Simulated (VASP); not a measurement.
Al3BSb2:

```
CELL_PARAMETERS angstrom
2.94551 1.70059 4.10065
-2.94551 1.70059 4.10065
0.00000 -3.40118 4.10065
ATOMIC_POSITIONS crystal
Al 0.86803 0.86803 0.86803
Al 0.13197 0.13197 0.13197
Al 0.50000 0.50000 0.50000
B 0.00000 0.00000 0.00000
Sb 0.70327 0.70327 0.70327
Sb 0.29673 0.29673 0.29673
```

The cell was generated, and may not be a known phase.

| Property | Result |
| --- | --- |
| Program | VASP 6.6.1 |
| Task | relaxation of cell and atoms |
| Functional | PBE |
| Potentials or basis | VASP PAW PBE potentials, release 64 (Al, B, Sb) |
| Cutoff | 500 eV |
| k mesh | 4 × 4 × 4 |
| Occupations | gaussian, width 0.2 eV |
| Spin | no spin polarisation |

At the start: pressure 35.7 GPa; volume 20.54 Å³/atom.

Q: Where does the relaxation end?

A: Over 18 steps the energy falls by 1906.8 meV/atom and the volume is 18.99 Å³/atom (-7.6 %); space group R-3m (No. 166, to 0.1 Å) before and after.

The path:
```
step  energy change (eV)  largest force (eV/Å)  pressure (GPa)  volume (Å³)
   1              0.0000                9.8019           35.73       123.24
   2             -6.5963                0.5370          -10.31       199.70
   3             -7.0834                0.6208          -10.68       192.24
   4             -7.5423                0.6549          -10.90       185.39
   5             -9.3138                0.3826           -7.22       155.16
   6             -9.1829                1.7891           -1.43       143.54
   7             -9.3648                0.7039           -6.15       152.15
   8             -9.3796                1.0003           -5.10       149.59
   9            -10.1728                0.4556           -4.42       135.88
  10            -10.5348                1.1424           16.79        98.01
  11            -10.9513                0.0564           -2.74       121.75
  12            -11.2957                0.4133            3.39       109.61
  13            -11.2561                0.7164            2.72       110.91
  14            -11.3704                0.5285            2.75       110.23
  15            -11.4181                0.3091           -1.21       115.73
  16            -11.4204                0.3447           -0.55       114.71
  17            -11.4342                0.1993           -0.26       114.36
  18            -11.4407                0.0468            0.18       113.91
```

Final structure:
```
CELL_PARAMETERS angstrom
2.46186 1.42136 5.42562
-2.46186 1.42136 5.42562
0.00000 -2.84271 5.42562
ATOMIC_POSITIONS crystal
Al 0.86348 0.86348 0.86348
Al 0.13652 0.13652 0.13652
Al 0.50000 0.50000 0.50000
B 0.00000 0.00000 0.00000
Sb 0.68338 0.68338 0.68338
Sb 0.31662 0.31662 0.31662
```

Caveat: the highest band isn't always empty, so the run may have too few bands; the relaxation stopped at a loose force limit of 0.08 eV/Å, so its end isn't a converged minimum.

The PBE cell relaxation behind this (6 atoms in its input) took 6.2 min on one MPI rank of Intel Xeon 8481C. Command: `mpirun -np 1 vasp_std > vasp.out`. The host was shared with other jobs.

Checking the settings:

The output of the VASP run above holds a warning:

```
Your highest band is occupied at some k-points! Unless you are
performing a calculation for an insulator or semiconductor, without
unoccupied bands, you have included TOO FEW BANDS!! Please increase
the parameter NBANDS in file INCAR to ensure that the highest band
is unoccupied at all k-points. It is always recommended to include
a few unoccupied bands to accelerate the convergence of
molecular-dynamics runs (even for insulators or semiconductors),
since the presence of unoccupied bands improves wavefunction
prediction and helps to suppress 'band-crossings'.
```

With 15 bands the highest one wasn't always empty. A run without an empty band can't tell whether further states should be occupied, and if they should, its results are off.

So the calculation was run again with this line in the INCAR, and nothing else changed:

```
NBANDS = 21
```

The warning no longer appears.

|  | first run | second run |
| --- | --- | --- |
| relaxed volume per atom (Å³) | 18.99 | 18.99 |

Here the values hardly move, which could only be known by checking.

Both runs used VASP 6.6.1, the later one in a build with local bug fixes. The second took 230 s on one core of an Intel Xeon 6975P-C, on a shared host.
